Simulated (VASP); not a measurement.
A run of VASP 6.6.1 is set up as follows.

Contents of POSCAR:

```
GaN
1.0
    0.0000000000      2.1085153661      2.1085153661
    2.1085153661      0.0000000000      2.1085153661
    2.1085153661      2.1085153661      0.0000000000
Ga N
1 1
Direct
    0.5000000000      0.5000000000      0.5000000000
    0.0000000000      0.0000000000      0.0000000000
```

The input INCAR.step1:

```
ALGO = Normal
EDIFF = 1E-8
ENCUT = 500
GGA = PE
ISMEAR = 0
LASPH = T
LCHARG = F
LREAL = F
LWAVE = T
NELM = 80
PREC = Accurate
SIGMA = 0.01
```

File INCAR.step2:

```
ALGO = Exact
EDIFF = 1E-8
ENCUT = 500
GGA = PE
ISMEAR = 0
ISTART = 1
LASPH = T
LCHARG = F
LOPTICS = T
LREAL = F
LWAVE = T
NBANDS = 39
NELM = 1
PREC = Accurate
SIGMA = 0.01
```

Contents of INCAR.step3:

```
ALGO = EVGW0
EDIFF = 1E-8
ENCUT = 500
ENCUTGW = 80.0
GGA = PE
ISMEAR = 0
ISTART = 1
LASPH = T
LCHARG = F
LREAL = F
LWAVE = F
NBANDS = 39
NBANDSGW = 17
NELMGW = 1
NOMEGA = 48
PREC = Accurate
PRECFOCK = Fast
SIGMA = 0.01
```

The input KPOINTS:

```
k-points
0
Gamma
  6 6 6
```

Potentials or basis: VASP PAW PBE potentials, release 64 (Ga_d_GW, N_GW).

Command:

```console
$ cat potpaw_PBE.64/Ga_d_GW/POTCAR potpaw_PBE.64/N_GW/POTCAR > POTCAR
$ cp INCAR.step1 INCAR
$ mpirun -np 1 vasp_std > vasp.out
$ cp INCAR.step2 INCAR
$ mpirun -np 1 vasp_std > vasp.out
$ cp INCAR.step3 INCAR
$ mpirun -np 1 vasp_std > vasp.out
```

(1) What does it give for the quasiparticle gap?

(2) What does it give for the least direct quasiparticle gap?

(3) Predict the band gap of the starting levels on the mesh.

(4) Estimate the least direct gap of the starting levels on the mesh.

Results:

(1) 1.45 eV.

(2) 3.72 eV.

(3) 0.62 eV.

(4) 2.83 eV.

Caveat: the k points lie up to 0.43 Å⁻¹ apart; screening cutoff and mesh are small and nothing is extrapolated, so the quasiparticle values aren't converged.

Timing: the VASP run behind this (2 atoms in its input) took 1.7 min of wall time on one MPI rank of Intel Xeon 6975P-C (Granite Rapids). The host was shared with other jobs.

Checking the settings:

There is a warning in the output of the VASP run above:

```
Automatic setting of frequency mesh for GW failed. Frequency mesh
properly not suitable for determining QP energies. Consider
increasing number of kpoints.
```

The frequency grid, with NOMEGA = 48 and OMEGAMAX left to VASP, is too coarse for a Kohn–Sham gap of 0.62 eV. The warning speaks of k-points, but it appears when OMEGAMAX/NOMEGA is more than about half the Kohn–Sham gap, and a denser frequency grid ends it on the same k mesh.

So the calculation was run again with these lines in the INCAR, all else as before:

```
NOMEGA = 112
OMEGAMAX = 30
```

The warning no longer appears. A third run, with NOMEGA = 208, tests whether that is enough.

|  | first run | second run | third run |
| --- | --- | --- | --- |
| quasiparticle gap (eV) | 1.45 | 1.47 | 1.46 |
| least direct quasiparticle gap (eV) | 3.72 | 3.73 | 3.71 |

Here the coarse grid did little harm: the three values of the gap lie within 0.02 eV, and those of the direct gap within 0.02 eV. That could only be known by checking. The k mesh, the bands and the response cutoff are unchanged, so this says nothing about their convergence.

All runs used VASP 6.6.1, the later ones in a build with local bug fixes that don't change this comparison. The second took 101 s on one core of an Intel Xeon 6975P-C, on a shared host.
